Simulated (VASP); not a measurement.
Runs of VASP 6.6.1 on NaPS. The structure is that of space group P4_2/mmc (No. 131), or close to it. The cells are those of the table. 

| task | cell | k mesh | cutoff (eV) | gap on the mesh (eV) | pressure (GPa) | relaxed volume (Å³/atom) |
| --- | --- | --- | --- | --- | --- | --- |
| single point | a = 3.578, b = 3.578, c = 9.455 Å, 6 atoms | 6 × 6 × 2 | 520 | none | 0.0 | - |
| single point | a = 4.747, b = 4.747, c = 6.713 Å, 6 atoms | 4 × 4 × 4 | 520 | none | -5.6 | - |
| relaxation of cell and atoms | relaxed from a = 3.578, b = 3.578, c = 9.455 Å, 6 atoms | 10 × 10 × 4 | 600 | - | 0.0 | 20.10 |
| single point | a = 3.580, b = 3.580, c = 9.410 Å, 6 atoms | 4 × 4 × 4 | 520 | none | -0.1 | - |
| relaxation of cell and atoms | relaxed from a = 4.747, b = 4.747, c = 6.713 Å, 6 atoms | 4 × 4 × 4 | 600 | none | 0.1 | 20.03 |
| single point | a = 3.573, b = 3.573, c = 9.449 Å, 6 atoms | 10 × 10 × 4 | 520 | none | -0.1 | - |
| relaxation of cell and atoms | relaxed from a = 3.580, b = 3.580, c = 9.410 Å, 6 atoms | 6 × 6 × 2 | 600 | - | 0.1 | (a) |

Alike in all rows: level PBE; potentials or basis VASP PAW PBE potentials, release 64 (Na_pv, P, S); no spin polarisation; smearing gaussian 0.1 eV.

Question: Fill in the values left out.

Answer: (a) 20.14.

Caveats: some runs use coarse meshes; the bands computed are all filled at some k points, so no gap is given (some runs); the volume moved by over 15 % at a fixed basis, so the end points are rough (some runs).

A gap of «none» marks levels without a gap at the run's occupations.

Wall times with 6 atoms in the input: PBE single point (4 runs), 31 to 87 s each; PBE cell relaxation (3 runs), 41 s to 7.2 min each. They ran on one MPI rank of AMD EPYC 9R45 (Zen 5). Launch command: `mpirun -np 1 vasp_std > vasp.out`. The times give a sense of scale, and aren't a controlled comparison. The hosts were shared with other jobs, which can slow a run.

A second look at the settings:

The output of some of the VASP runs behind these results holds a warning:

```
Your highest band is occupied at some k-points! Unless you are
performing a calculation for an insulator or semiconductor, without
unoccupied bands, you have included TOO FEW BANDS!! Please increase
the parameter NBANDS in file INCAR to ensure that the highest band
is unoccupied at all k-points. It is always recommended to include
a few unoccupied bands to accelerate the convergence of
molecular-dynamics runs (even for insulators or semiconductors),
since the presence of unoccupied bands improves wavefunction
prediction and helps to suppress 'band-crossings'.
```

With so few bands the highest one wasn't always empty. A run without an empty band can't tell whether further states should be occupied, and if they should, its results are off.

The runs in the next table were repeated with the change shown and all else as before. The warning no longer appears. No other runs are compared here.

| run | change | quantity | first run | second run |
| --- | --- | --- | --- | --- |
| NaPS, PBE, 4×4×4 mesh | NBANDS default → 31 | relaxed volume per atom (Å³) | 20.03 | 20.03 |
| NaPS, PBE, 10×10×4 mesh | NBANDS default → 31 | relaxed volume per atom (Å³) | 20.10 | 20.10 |
| NaPS, PBE, 6×6×2 mesh | NBANDS default → 31 | relaxed volume per atom (Å³) | 20.14 | 20.14 |

The values in the table hardly move, which could only be known by checking.

All runs used VASP 6.6.1, the later ones in a build with local bug fixes. The second runs took 77 s to 16 min each on one core of an Intel Xeon, on a shared host.
